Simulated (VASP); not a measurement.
# Gd3S (Pm-3m) in VASP: single point with PBE

Aim: the single point of Gd3S with PBE.

All numbers are computed with VASP 6.6.1; they aren't measurements. Logs are shortened: lines on timing, memory, paths and dates and some standing lists are left out, and cuts for length are marked.

### Step 1. The cell of the first run

The structure is cubic, space group Pm-3m (No. 221). The conventional cell has a = 4.828 Å, b = 4.828 Å, c = 4.828 Å, α = 90.00°, β = 90.00°, γ = 90.00°. Gd (site symmetry 4/mmm) has 2 S at 2.41 Å within 3.2 Å. Within 3.2 Å of S (site symmetry m-3m) lie 6 Gd at 2.41 Å.

### Step 2. Single point, PBE, collinear spin, ferromagnetic start

Contents of INCAR:

```
PREC = Accurate
ENCUT = 520
EDIFF = 1E-6
ISMEAR = 0
SIGMA = 0.1
LREAL = False
LASPH = True
NELM = 150
ALGO = Normal
ISIF = 2
LWAVE = False
LCHARG = False
ISPIN = 2
MAGMOM = 7 7 7 0
LORBIT = 11
LMAXMIX = 6
GGA = PE
NBANDS = 42
```

Contents of KPOINTS:

```
Automatic mesh
0
Gamma
  4 4 4
```

Contents of POSCAR:

```
Gd3S
1.0
    4.8275611400      0.0000000000      0.0000000000
    0.0000000000      4.8275611400      0.0000000000
    0.0000000000      0.0000000000      4.8275611400
Gd S
3 1
Direct
    0.0000000000      0.5000000000      0.5000000000
    0.5000000000      0.0000000000      0.5000000000
    0.5000000000      0.5000000000      0.0000000000
    0.5000000000      0.5000000000      0.5000000000
```

Potentials or basis: VASP PAW PBE potentials, release 64 (Gd, S).

Launch:

```
$ cat potpaw_PBE.64/Gd/POTCAR potpaw_PBE.64/S/POTCAR > POTCAR
$ mpirun -np 1 vasp_std > vasp.out
```

OUTCAR:

```text
PREC = Accurate
   ENCUT = 520
   EDIFF = 1E-6
   ISMEAR = 0
   LREAL = False
   LASPH = True
   NELM = 150
   ISIF = 2
   ISPIN = 2
   LORBIT = 11
   GGA = PE

 ion  position               nearest neighbor table
   1  0.000  0.500  0.500-   4 2.41   4 2.41   2 3.41   3 3.41   2 3.41   2 3.41   3 3.41   3 3.41
                             3 3.41   2 3.41
   2  0.500  0.000  0.500-   4 2.41   4 2.41   1 3.41   3 3.41   1 3.41   3 3.41   3 3.41   3 3.41
                             1 3.41   1 3.41
   3  0.500  0.500  0.000-   4 2.41   4 2.41   1 3.41   1 3.41   2 3.41   2 3.41   2 3.41   2 3.41
                             1 3.41   1 3.41
   4  0.500  0.500  0.500-   1 2.41   2 2.41   3 2.41   3 2.41   2 2.41   1 2.41

  LATTYP: Found a simple cubic cell.
 ALAT       =     4.8275611400

  Lattice vectors:

 A1 = (   4.8275611400,   0.0000000000,   0.0000000000)
 A2 = (   0.0000000000,   4.8275611400,   0.0000000000)
 A3 = (   0.0000000000,   0.0000000000,   4.8275611400)

Analysis of symmetry for initial positions (statically):
=====================================================================
 Subroutine PRICEL returns:
 Original cell was already a primitive cell.

 Routine SETGRP: Setting up the symmetry group for a
 simple cubic supercell.

 Subroutine GETGRP returns: Found 48 space group operations
 (whereof 48 operations were pure point group operations)
 out of a pool of 48 trial point group operations.

The static configuration has the point symmetry O_h .

Analysis of symmetry for dynamics (positions and initial velocities):
=====================================================================
 Subroutine PRICEL returns:
 Original cell was already a primitive cell.

 Routine SETGRP: Setting up the symmetry group for a
 simple cubic supercell.

 Subroutine GETGRP returns: Found 48 space group operations
 (whereof 48 operations were pure point group operations)
 out of a pool of 48 trial point group operations.

The dynamic configuration has the point symmetry O_h .

Analysis of structural, dynamic, and magnetic symmetry:
=====================================================================
 Subroutine PRICEL returns:
 Original cell was already a primitive cell.

 Routine SETGRP: Setting up the symmetry group for a
 simple cubic supercell.

 Subroutine GETGRP returns: Found 48 space group operations
 (whereof 48 operations were pure point group operations)
 out of a pool of 48 trial point group operations.

The overall configuration has the point symmetry O_h .

 Subroutine INISYM returns: Found 48 space group operations
 (whereof 48 operations are pure point group operations),
 and found     1 'primitive' translations

----------------------------------------------------------------------------------------

                                     Primitive cell

  volume of cell :     112.5080

  direct lattice vectors                    reciprocal lattice vectors
     4.827561140  0.000000000  0.000000000     0.207143933  0.000000000  0.000000000
     0.000000000  4.827561140  0.000000000     0.000000000  0.207143933  0.000000000
     0.000000000  0.000000000  4.827561140     0.000000000  0.000000000  0.207143933

  length of vectors
     4.827561140  4.827561140  4.827561140     0.207143933  0.207143933  0.207143933

  position of ions in fractional coordinates (direct lattice)
     0.000000000  0.500000000  0.500000000
     0.500000000  0.000000000  0.500000000
     0.500000000  0.500000000  0.000000000
     0.500000000  0.500000000  0.500000000

  ion indices of the primitive-cell ions
   primitive index   ion index
                 1           1
                 2           2
                 3           3
                 4           4

----------------------------------------------------------------------------------------

 KPOINTS: Automatic mesh

Automatic generation of k-mesh.
 Grid dimensions read from file:
 generate k-points for:    4    4    4

 Generating k-lattice:

  Cartesian coordinates                     Fractional coordinates (reciprocal lattice)
     0.051785983  0.000000000  0.000000000     0.250000000  0.000000000  0.000000000
     0.000000000  0.051785983  0.000000000     0.000000000  0.250000000  0.000000000
     0.000000000  0.000000000  0.051785983     0.000000000  0.000000000  0.250000000

  Length of vectors
     0.051785983  0.051785983  0.051785983

  Shift w.r.t. Gamma in fractional coordinates (k-lattice)
     0.000000000  0.000000000  0.000000000

 Subroutine IBZKPT returns following result:
 ===========================================

 Found     10 irreducible k-points:

 Following reciprocal coordinates:
            Coordinates               Weight
  0.000000  0.000000  0.000000      1.000000
  0.250000  0.000000  0.000000      6.000000
  0.500000  0.000000  0.000000      3.000000
  0.250000  0.250000  0.000000     12.000000
  0.500000  0.250000  0.000000     12.000000
  0.500000  0.500000  0.000000      3.000000
  0.250000  0.250000  0.250000      8.000000
  0.500000  0.250000  0.250000     12.000000
  0.500000  0.500000  0.250000      6.000000
  0.500000  0.500000  0.500000      1.000000
   k-points           NKPTS =     10   k-points in BZ     NKDIM =     10   number of bands    NBANDS=     42
   number of dos      NEDOS =    301   number of ions     NIONS =      4
   total plane-waves  NPLWV =  46656
   dimension x,y,z NGX =    36 NGY =   36 NGZ =   36
   dimension x,y,z NGXF=    72 NGYF=   72 NGZF=   72
   ions per type =               3   1
   NGX,Y,Z   is equivalent  to a cutoff of  12.40, 12.40, 12.40 a.u.
   NGXF,Y,Z  is equivalent  to a cutoff of  24.79, 24.79, 24.79 a.u.
 SYSTEM =  unknown system
   PREC   = accura    normal or accurate (medium, high low for compatibility)
   ISTART =      0    job   : 0-new  1-cont  2-samecut
   ICHARG =      2    charge: 1-file 2-atom 10-const
   ISPIN  =      2    spin polarized calculation?
   LNONCOLLINEAR =      F non collinear calculations
   LSORBIT =      F    spin-orbit coupling
   LASPH  =      T    aspherical Exc in radial PAW
   ENCUT  =  520.0 eV  38.22 Ry    6.18 a.u.   8.98  8.98  8.98*2*pi/ulx,y,z
   NELM   =    150;   NELMIN=  2; NELMDL= -5     # of ELM steps
   EDIFF  = 0.1E-05   stopping-criterion for ELM
   LREAL  =      F    real-space projection
   EDIFFG = 0.1E-04   stopping-criterion for IOM
   NSW    =      0    number of steps for IOM
   IBRION =     -1    ionic relax: 0-MD 1-quasi-New 2-CG
   NFREE  =      0    steps in history (QN), initial steepest desc. (CG)
   ISIF   =      2    stress and relaxation
   ISYM   =      2    0-nonsym 1-usesym 2-fastsym
   POTIM  = 0.5000    time-step for ionic-motion
   TEBEG  =    0.0;   TEEND  =   0.0 temperature during run
   PSTRESS=    0.0 pullay stress
   NELECT =      60.0000    total number of electrons
   NUPDOWN=      -1.0000    fix difference up-down
   EMIN   =  10.00;   EMAX   =-10.00  energy-range for DOS
   EFERMI =   0.00;   METHOD = LEGACY
   ISMEAR =     0;   SIGMA  =   0.10  broadening in eV -4-tet -1-fermi 0-gaus
   EFERMI_NEDOS =   21; number of points for ismear=-14 and -15
   IALGO  =     38    algorithm
   IMIX   =      4    mixing-type and parameters
     AMIX     =   0.40;   BMIX     =  1.00
     AMIX_MAG =   1.60;   BMIX_MAG =  1.00
  volume/ion in A,a.u.               =      28.13       189.81
  Fermi-wavevector in a.u.,A,eV,Ry     =   1.327590  2.508782 23.980221  1.762497
  Thomas-Fermi vector in A             =   2.456891
   LORBIT       =     11    0 simple, 1 ext, 2 COOP (PROOUT), +10 PAW based schemes
   GGA     = PE    functional components
   LHFCALC =     F    Hartree Fock is set to
   AEXX    =    0.0000 exact exchange contribution
   IVDW    =     0    specifies the selected vdW correction
   LEPSILON=     F    determine dielectric tensor
   LRPA    =     F    only Hartree local field effects (RPA)
 spin polarized calculation
 Gauss-broadening in eV      SIGMA  =   0.10
  energy-cutoff  :      520.00
  volume of cell :      112.51
 maximum number of plane-waves:      3060
 NGX is ok and might be reduce to    36
   NGX = 17   NGY = 17   NGZ = 17

 number of electron      59.9999940 magnetization      22.3409179

 Free energy of the ion-electron system (eV)
  ---------------------------------------------------
  ext. energy  EPLUGINS =         0.00000000
  ---------------------------------------------------
  free energy    TOTEN  =       -38.28644840 eV

  energy without entropy =      -38.25957448  energy(sigma->0) =      -38.27301144

 E-fermi :   3.4867     XC(G=0):  -9.8540

 val. band max:        3.4551368892   @ k =   0.5000   0.5000   0.2500
 cond. band min:       3.4972992155   @ k =   0.2500   0.2500   0.2500
 fundamental gap:      0.0421623264
 Fermi energy:         3.4866698055

 spin component 1

 k-point     1 :       0.0000    0.0000    0.0000
  band No.  band energies     occupation
      1     -41.4302      1.00000
      2     -41.2831      1.00000
      3     -41.2831      1.00000
      4     -19.5381      1.00000
      5     -19.5381      1.00000
      6     -19.5381      1.00000
[... 439 lines left out ...]
     41       4.1447      0.00000
     42       4.7012      0.00000
 Fermi energy:         3.4866698055

 spin component 2

 k-point     1 :       0.0000    0.0000    0.0000
  band No.  band energies     occupation
      1     -38.2837      1.00000
      2     -38.0967      1.00000
      3     -38.0967      1.00000
      4     -17.4590      1.00000
      5     -17.4590      1.00000
      6     -17.4590      1.00000
[... 439 lines left out ...]
     41       5.1163      0.00000
     42       5.7887      0.00000

------------------------ aborting loop because EDIFF is reached ----------------------------------------

  FORCE on cell =-STRESS in cart. coord.  units (eV):
  Direction    XX          YY          ZZ          XY          YZ          ZX
  --------------------------------------------------------------------------------------
  -------------------------------------------------------------------------------------
  Total       15.6723477     15.6723477     15.6723477      0.0000000      0.0000000      0.0000000
  in kB      223.1830930    223.1830930    223.1830930      0.0000000      0.0000000      0.0000000
  external PRESSURE =     223.1830930 kB  Pullay stress =       0.0000000 kB

 VOLUME and BASIS-vectors are now :
 -----------------------------------------------------------------------------
  energy-cutoff  :      520.00
  volume of cell :      112.51
      direct lattice vectors                 reciprocal lattice vectors
     4.827561140  0.000000000  0.000000000     0.207143933  0.000000000  0.000000000
     0.000000000  4.827561140  0.000000000     0.000000000  0.207143933  0.000000000
     0.000000000  0.000000000  4.827561140     0.000000000  0.000000000  0.207143933

 POSITION                                       TOTAL-FORCE (eV/Angst)
 -----------------------------------------------------------------------------------
      0.00000      2.41378      2.41378         0.000000      0.000000      0.000000
      2.41378      0.00000      2.41378         0.000000      0.000000      0.000000
      2.41378      2.41378      0.00000         0.000000      0.000000      0.000000
      2.41378      2.41378      2.41378         0.000000      0.000000      0.000000
 -----------------------------------------------------------------------------------
    total drift:                                0.000000      0.000000      0.000000

  FREE ENERGIE OF THE ION-ELECTRON SYSTEM (eV)
  ---------------------------------------------------
  free  energy   TOTEN  =       -38.2864484014 eV

  energy  without entropy=      -38.2595744770  energy(sigma->0) =      -38.27301144

 total charge

# of ion       s       p       d       f       tot
--------------------------------------------------
    1        2.052   5.602   0.739   7.026  15.419
    2        2.052   5.602   0.739   7.026  15.419
    3        2.052   5.602   0.739   7.026  15.419
    4        1.354   2.624   0.000   0.000   3.978
--------------------------------------------------
tot          7.512  19.429   2.216  21.078  50.234

 magnetization (x)

# of ion       s       p       d       f       tot
--------------------------------------------------
    1        0.007  -0.059   0.179   6.753   6.879
    2        0.007  -0.059   0.179   6.753   6.879
    3        0.007  -0.059   0.179   6.753   6.879
    4       -0.009  -0.019   0.000   0.000  -0.027
--------------------------------------------------
tot          0.012  -0.197   0.536  20.259  20.610
```

It took 8.9 min on 1 thread of Intel Xeon Platinum 8375C at 2.90GHz (Ice Lake), shared host; peak memory 0.29 GiB.

What came out:

- Free energy: -38.2864 eV
- Pressure: 22.3 GPa
- Net moment: 22.34 μB per cell
- Site moments: Gd +6.88; S -0.03 μB
- Valence electrons inside the program's atomic spheres: Gd 15.42; S 3.98

Levels at points of the mesh, in eV from the Fermi level:
Spin up:
| k point | band 40 | band 41 | band 42 |
| --- | --- | --- | --- |
| (0.00, 0.00, 0.00) | -1.85 | -1.85 | -1.04 |
| (0.50, 0.00, 0.00) | -1.53 | -0.32 | -0.32 |
| (0.50, 0.50, 0.00) | -0.49 | 0.33 | 0.46 |
| (0.50, 0.50, 0.50) | 0.66 | 0.66 | 1.21 |
Spin down:
| k point | band 15 | band 16 | band 17 | band 18 | band 19 | band 20 | band 21 | band 22 |
| --- | --- | --- | --- | --- | --- | --- | --- | --- |
| (0.00, 0.00, 0.00) | -2.96 | -2.96 | -2.76 | -1.05 | -1.05 | -1.05 | -0.04 | -0.04 |
| (0.50, 0.00, 0.00) | -3.34 | -3.34 | -1.11 | -0.88 | -0.81 | 0.10 | 0.10 | 0.76 |
| (0.50, 0.50, 0.00) | -6.31 | -3.72 | 0.06 | 0.25 | 0.25 | 0.37 | 0.37 | 0.60 |
| (0.50, 0.50, 0.50) | -6.66 | -6.66 | -0.97 | 0.54 | 0.54 | 0.54 | 0.86 | 0.86 |

Caveat: the bands computed are all filled at some k points, so no gap is given; spin-orbit coupling is left out, which moves the levels of the heavy elements; without U or exact exchange the f levels are misplaced, which can close gaps and shift moments and volumes. The state reached can hang on the start; a lower one may exist.

A second look at the settings:

The output of the VASP run above holds a warning:

```
Your highest band is occupied at some k-points! Unless you are
performing a calculation for an insulator or semiconductor, without
unoccupied bands, you have included TOO FEW BANDS!! Please increase
the parameter NBANDS in file INCAR to ensure that the highest band
is unoccupied at all k-points. It is always recommended to include
a few unoccupied bands to accelerate the convergence of
molecular-dynamics runs (even for insulators or semiconductors),
since the presence of unoccupied bands improves wavefunction
prediction and helps to suppress 'band-crossings'.
```

With 42 bands the highest one wasn't always empty. A run without an empty band can't tell whether further states should be occupied, and if they should, its results are off.

The run was repeated with this line in the INCAR, all else as before:

```
NBANDS = 59
```

The warning no longer appears.

|  | first run | second run |
| --- | --- | --- |
| energy per atom, σ → 0 (eV) | -9.5683 | -9.5983 |
| pressure (GPa) | 22.32 | 22.79 |
| size of the cell's net moment (μB) | 22.34 | 23.24 |

With the change the net moment rises by 0.90 μB and the energy per atom falls by 0.0300 eV. As far as this setting goes, the second run's values are the better ones. The other settings and the input cell are as before, and weren't tested.

Both runs used VASP 6.6.1, the later one in a build with local bug fixes that don't change this comparison. The second took 5.2 min on one core of an Intel Xeon 6975P-C, on a shared host.
